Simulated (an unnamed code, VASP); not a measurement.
# Cross-check of InTe between VASP and the unnamed code, part 3 of 3

Aim: how closely do two programs agree when they are given the same cell, functional and k mesh? The cell is taken from a series of runs on this material, whose earlier steps may have relaxed, scaled, displaced or heated it; both programs get it as it stands. Other levels of theory on this material are compared in a session of their own.

VASP 6.6.1 and the unnamed code.

So far: Set-up; the unnamed code: zone-centre phonons, PBE; VASP: zone-centre phonons, PBE.

### 3. VASP: zone-centre phonons, PBE (continued)

Level of this step: PBE; plane waves and PAW (In_d, Te) (VASP).

Numbers of over 12 decimals in the logs are rounded to 6 here.

From OUTCAR (step 3):

```text
ion  position               nearest neighbor table
   1  0.333  0.667  0.360-   2 2.81   3 2.85   3 2.85   3 2.85
   2  0.333  0.667  0.278-   1 2.81   4 2.85   4 2.85   4 2.85
   3  0.667  0.333  0.402-   1 2.85   1 2.85   1 2.85
   4  0.667  0.333  0.236-   2 2.85   2 2.85   2 2.85

  LATTYP: Found a hexagonal cell.
 ALAT       =     4.2517421618
 C/A-ratio  =     8.1143227146

 Subroutine GETGRP returns: Found 12 space group operations
 (whereof  6 operations were pure point group operations)

The static configuration has the point symmetry C_3v.
 The point group associated with its full space group is D_3h.

 Found     12 irreducible k-points:

   k-points           NKPTS =     12   k-points in BZ     NKDIM =     12   number of bands    NBANDS=     25

   dimension x,y,z NGX =    32 NGY =   32 NGZ =  252
   dimension x,y,z NGXF=    64 NGYF=   64 NGZF=  504

   ENCUT  =  500.0 eV  36.75 Ry    6.06 a.u.   7.75  7.75 62.90*2*pi/ulx,y,z

   NELECT =      38.0000    total number of electrons

 k-points in reciprocal lattice and weights: Automatic mesh
   0.00000000  0.00000000  0.00000000       0.012
   0.11111111  0.00000000  0.00000000       0.074
   0.22222222  0.00000000  0.00000000       0.074
   0.33333333  0.00000000  0.00000000       0.074
   0.44444444  0.00000000  0.00000000       0.074
   0.11111111  0.11111111  0.00000000       0.074
   0.22222222  0.11111111  0.00000000       0.148
   0.33333333  0.11111111  0.00000000       0.148
   0.44444444  0.11111111  0.00000000       0.074
   0.22222222  0.22222222  0.00000000       0.074
   0.33333333  0.22222222  0.00000000       0.148
   0.33333333  0.33333333  0.00000000       0.025

 dipolmoment           0.000000      0.000000      0.000001 electrons x Angstroem

 average (electrostatic) potential at core
       1-103.6311       2-103.6311       3 -96.4720       4 -96.4720

  Total        1.7266811      1.7266811      0.0242136      0.0000000      0.0000000      0.0000000
  in kB        5.1219939      5.1219939      0.0718268      0.0000000      0.0000000      0.0000000
  external PRESSURE =       3.4386048 kB  Pullay stress =       0.0000000 kB

  energy-cutoff  :      500.00
  volume of cell :      540.11
      direct lattice vectors                 reciprocal lattice vectors
     4.251742162  0.000000000  0.000000000     0.235197705  0.135791458  0.000000000
    -2.125871081  3.682116722  0.000000000     0.000000000  0.271582917  0.000000000
     0.000000000  0.000000000 34.500008000     0.000000000  0.000000000  0.028985501

 POSITION                                       TOTAL-FORCE (eV/Angst)
 -----------------------------------------------------------------------------------
     -0.00000      2.45474     12.40638        -0.000000     -0.000000     -0.009619
     -0.00000      2.45474      9.59362        -0.000000      0.000000      0.009619
      2.12587      1.22737     13.85946         0.000000     -0.000000      0.012766
      2.12587      1.22737      8.14054         0.000000     -0.000000     -0.012766
 -----------------------------------------------------------------------------------
    total drift:                               -0.000001      0.000000      0.000039

 Eigenvectors and eigenvalues of the dynamical matrix
 ----------------------------------------------------

   1 f  =    6.082032 THz    38.214535 2PiTHz  202.874757 cm-1    25.153253 meV
             X         Y         Z           dx          dy          dz
     -0.000000  2.454744 12.406385     0.000000    0.000000    0.642505
     -0.000000  2.454744  9.593615     0.000000    0.000000   -0.642505
      2.125871  1.227372 13.859457    -0.000000   -0.000000   -0.295276
      2.125871  1.227372  8.140543    -0.000000   -0.000000    0.295276

   2 f  =    4.543538 THz    28.547893 2PiTHz  151.556122 cm-1    18.790556 meV
             X         Y         Z           dx          dy          dz
     -0.000000  2.454744 12.406385     0.000000    0.000000    0.199695
     -0.000000  2.454744  9.593615     0.000000    0.000000    0.199695
      2.125871  1.227372 13.859457    -0.000000   -0.000000   -0.678323
      2.125871  1.227372  8.140543    -0.000000   -0.000000   -0.678323

   3 f  =    4.195559 THz    26.361472 2PiTHz  139.948769 cm-1    17.351428 meV
             X         Y         Z           dx          dy          dz
     -0.000000  2.454744 12.406385    -0.000003   -0.513533   -0.000000
     -0.000000  2.454744  9.593615    -0.000003   -0.513533    0.000000
      2.125871  1.227372 13.859457     0.000003    0.486090   -0.000000
      2.125871  1.227372  8.140543     0.000003    0.486090   -0.000000

   4 f  =    4.195559 THz    26.361472 2PiTHz  139.948769 cm-1    17.351428 meV
             X         Y         Z           dx          dy          dz
     -0.000000  2.454744 12.406385     0.513533   -0.000003    0.000000
     -0.000000  2.454744  9.593615     0.513533   -0.000003    0.000000
      2.125871  1.227372 13.859457    -0.486090    0.000003    0.000000
      2.125871  1.227372  8.140543    -0.486090    0.000003    0.000000

   5 f  =    4.073017 THz    25.591523 2PiTHz  135.861237 cm-1    16.844639 meV
             X         Y         Z           dx          dy          dz
     -0.000000  2.454744 12.406385    -0.000001    0.509221   -0.000000
     -0.000000  2.454744  9.593615     0.000001   -0.509221    0.000000
      2.125871  1.227372 13.859457     0.000001   -0.490605   -0.000000
      2.125871  1.227372  8.140543    -0.000001    0.490605    0.000000

   6 f  =    4.073017 THz    25.591523 2PiTHz  135.861237 cm-1    16.844639 meV
             X         Y         Z           dx          dy          dz
     -0.000000  2.454744 12.406385     0.509221    0.000001   -0.000000
     -0.000000  2.454744  9.593615    -0.509221   -0.000001   -0.000000
      2.125871  1.227372 13.859457    -0.490605   -0.000001   -0.000000
      2.125871  1.227372  8.140543     0.490605    0.000001   -0.000000

   7 f  =    2.439470 THz    15.327642 2PiTHz   81.371960 cm-1    10.088833 meV
             X         Y         Z           dx          dy          dz
     -0.000000  2.454744 12.406385     0.000000    0.000000    0.295276
     -0.000000  2.454744  9.593615     0.000000   -0.000000   -0.295276
      2.125871  1.227372 13.859457    -0.000000   -0.000000    0.642505
      2.125871  1.227372  8.140543    -0.000000   -0.000000   -0.642505

   8 f  =    0.953502 THz     5.991031 2PiTHz   31.805410 cm-1     3.943366 meV
             X         Y         Z           dx          dy          dz
     -0.000000  2.454744 12.406385    -0.000035    0.490605    0.000000
     -0.000000  2.454744  9.593615     0.000035   -0.490605    0.000000
      2.125871  1.227372 13.859457    -0.000036    0.509221   -0.000000
      2.125871  1.227372  8.140543     0.000036   -0.509221    0.000000

   9 f  =    0.953502 THz     5.991031 2PiTHz   31.805410 cm-1     3.943366 meV
             X         Y         Z           dx          dy          dz
     -0.000000  2.454744 12.406385     0.490605    0.000035   -0.000000
     -0.000000  2.454744  9.593615    -0.490605   -0.000035    0.000000
      2.125871  1.227372 13.859457     0.509221    0.000036    0.000000
      2.125871  1.227372  8.140543    -0.509221   -0.000036    0.000000

  10 f/i=    0.004508 THz     0.028326 2PiTHz    0.150378 cm-1     0.018644 meV
             X         Y         Z           dx          dy          dz
     -0.000000  2.454744 12.406385     0.069547    0.481090   -0.000000
     -0.000000  2.454744  9.593615     0.069547    0.481090   -0.000000
      2.125871  1.227372 13.859457     0.073473    0.508250    0.000000
      2.125871  1.227372  8.140543     0.073473    0.508250   -0.000000

  11 f/i=    0.004508 THz     0.028326 2PiTHz    0.150378 cm-1     0.018644 meV
             X         Y         Z           dx          dy          dz
     -0.000000  2.454744 12.406385    -0.481090    0.069547    0.000000
     -0.000000  2.454744  9.593615    -0.481090    0.069547    0.000000
      2.125871  1.227372 13.859457    -0.508250    0.073473    0.000000
      2.125871  1.227372  8.140543    -0.508250    0.073473   -0.000000

  12 f/i=    2.634516 THz    16.553155 2PiTHz   87.878011 cm-1    10.895480 meV
             X         Y         Z           dx          dy          dz
     -0.000000  2.454744 12.406385     0.000000    0.000000    0.678323
     -0.000000  2.454744  9.593615     0.000000    0.000000    0.678323
      2.125871  1.227372 13.859457     0.000000    0.000000    0.199695
      2.125871  1.227372  8.140543     0.000000    0.000000    0.199695

 ELASTIC MODULI CONTR FROM IONIC RELAXATION (kBar)
 Direction    XX          YY          ZZ          XY          YZ          ZX
 --------------------------------------------------------------------------------
 XX        -192.5309   -150.2133   -286.7041     -0.0000     -0.0000     -0.0000
 YY        -150.2133   -192.5309   -286.7041     -0.0000      0.0000      0.0000
 ZZ        -286.7041   -286.7041   -531.2926     -0.0000      0.0000     -0.0000
 XY          -0.0000     -0.0000     -0.0000    -21.1588      0.0000     -0.0000
 YZ           0.0000      0.0000      0.0000      0.0000    -48.8593     -0.0000
 ZX          -0.0000      0.0000     -0.0000     -0.0000     -0.0000    -97.5102
 --------------------------------------------------------------------------------

 vacuum level on the upper side and lower side of the slab         2.505         2.505
```

Energies printed during the response cycles are not total energies of the cell.

### 4. Comparison

Known differences besides the potentials themselves: fixed occupations in the unnamed code, narrow Gaussian smearing in VASP; the unnamed code cuts the interaction across the vacuum, VASP repeats the sheet with a dipole correction (LDIPOL); the data sets hold 58 valence electrons in the unnamed code (on its PAW soft_1 files) and 38 in VASP; the cutoff is 420 eV in the unnamed code and 500 eV in VASP. Total energies have different zeros and are not compared.

The two programs side by side:

| quantity | unnamed code | VASP | difference |
| --- | --- | --- | --- |
| frequency 1 of the sorted lists (cm⁻¹) | 0.0 | -87.9 | +87.9 |

That frequency is where the two lists differ most. Here are all the zone-centre modes by rising frequency (cm⁻¹; imaginary ones negative). Three are rigid translations and should lie at zero:

| program | modes |
| --- | --- |
| unnamed code | 0.0, 0.0, 0.0, 31.2, 31.2, 82.3, 135.6, 135.6, 139.7, 139.7, 162.6, 202.3 |
| VASP | -87.9, -0.2, -0.2, 31.8, 31.8, 81.4, 135.9, 135.9, 139.9, 139.9, 151.6, 202.9 |

Not compared: the zone-centre modes one by one (VASP has an acoustic mode far from zero). Where the cell holds vacuum, a pressure given here is an average over it and none of the material.

### 5. Summary of results

```json
{
  "difference in frequency 1 of the sorted lists (zone-centre phonons, PBE)": "88 cm⁻¹"
}
```

**Reading.** The difference in frequency 1 of the sorted lists is 88 cm⁻¹ (zone-centre phonons, PBE). The data sets hold unlike numbers of valence electrons (58 in the unnamed code and 38 in VASP), so part of the differences may come from the potentials. What causes the difference of the zone-centre phonons, PBE pair stays open here. 3 further pairs of this series are not shown here. Such differences can come from data sets, numerical settings and the points named under the comparisons, not from the functional's error against experiment.

### Correction: the dipole correction in a response run

The input of VASP's phonon run of InTe at PBE combines linear response (IBRION = 8) with the dipole correction (LDIPOL). VASP doesn't warn of that, but in this version the combination can spoil the modes that move atoms along the normal. The modes show it: a free slab can be moved in any direction at no cost, so three of them must be zero, yet only two lie within 10 cm⁻¹ of zero.

The rerun leaves the dipole correction out. Changes to INCAR:

```diff
-LDIPOL = .TRUE.
-IDIPOL = 3
-DIPOL = 0.5 0.5 0.319
-LVHAR = .TRUE.
-KPAR = 2
+KPAR = 4
```

KPAR shares the k points among the ranks. Before and after:

| run | LDIPOL |
| --- | --- |
| first run | on |
| rerun | off |
| finite displacements | on |

The modes in cm⁻¹, with imaginary ones negative and each column sorted, so that a row need not be the same vibration throughout:

| no. | first run | rerun | finite displacements | unnamed code, unchanged |
| --- | --- | --- | --- | --- |
| 1 | -87.9 | -0.2 | -0.2 | 0.0 |
| 2 | -0.2 | -0.2 | -0.2 | 0.0 |
| 3 | -0.2 | -0.2 | -0.1 | 0.0 |
| 4 | 31.8 | 31.8 | 31.8 | 31.2 |
| 5 | 31.8 | 31.8 | 31.8 | 31.2 |
| 6 | 81.4 | 82.4 | 82.4 | 82.3 |
| 7 | 135.9 | 135.9 | 135.8 | 135.6 |
| 8 | 135.9 | 135.9 | 135.8 | 135.6 |
| 9 | 139.9 | 139.9 | 140.0 | 139.7 |
| 10 | 139.9 | 139.9 | 140.0 | 139.7 |
| 11 | 151.6 | 162.6 | 162.9 | 162.6 |
| 12 | 202.9 | 202.3 | 202.5 | 202.3 |

Finite displacements (IBRION = 6) are an independent check, and do work with the dipole correction. Row by row, the rerun and that check differ by at most 0.3 cm⁻¹. The first run was on 2 MPI ranks of Intel Xeon Platinum 8488C (Sapphire Rapids), shared host. The new runs used another build of VASP 6.6.1, on 4 MPI ranks of AMD EPYC (Zen 3) in a virtual machine, shared host.

Row by row, the first run and the rerun differ most at no. 1 (-87.9 against -0.2 cm⁻¹) and no. 11 (151.6 against 162.6 cm⁻¹). Row by row, the rerun and the unnamed code differ by at most 0.7 cm⁻¹. These values supersede the first ones. Other numbers and conclusions above still rest on the first settings, and may be off too.

[Lines on the potential files, build, host, timing and source positions are cut from VASP's logs without a mark.]

[Logs are printed without paths, hosts, clocks, repeated set-up lines and the standing remarks that a program may print on its own settings, such as how far it seeks lower states.]

[Hosts, paths, dates, database ids (printed as entryN), source tags and the programs' standing remarks are cut or masked in the printed files.]

[VASP runs that did not converge can be left out without a line of their own.]
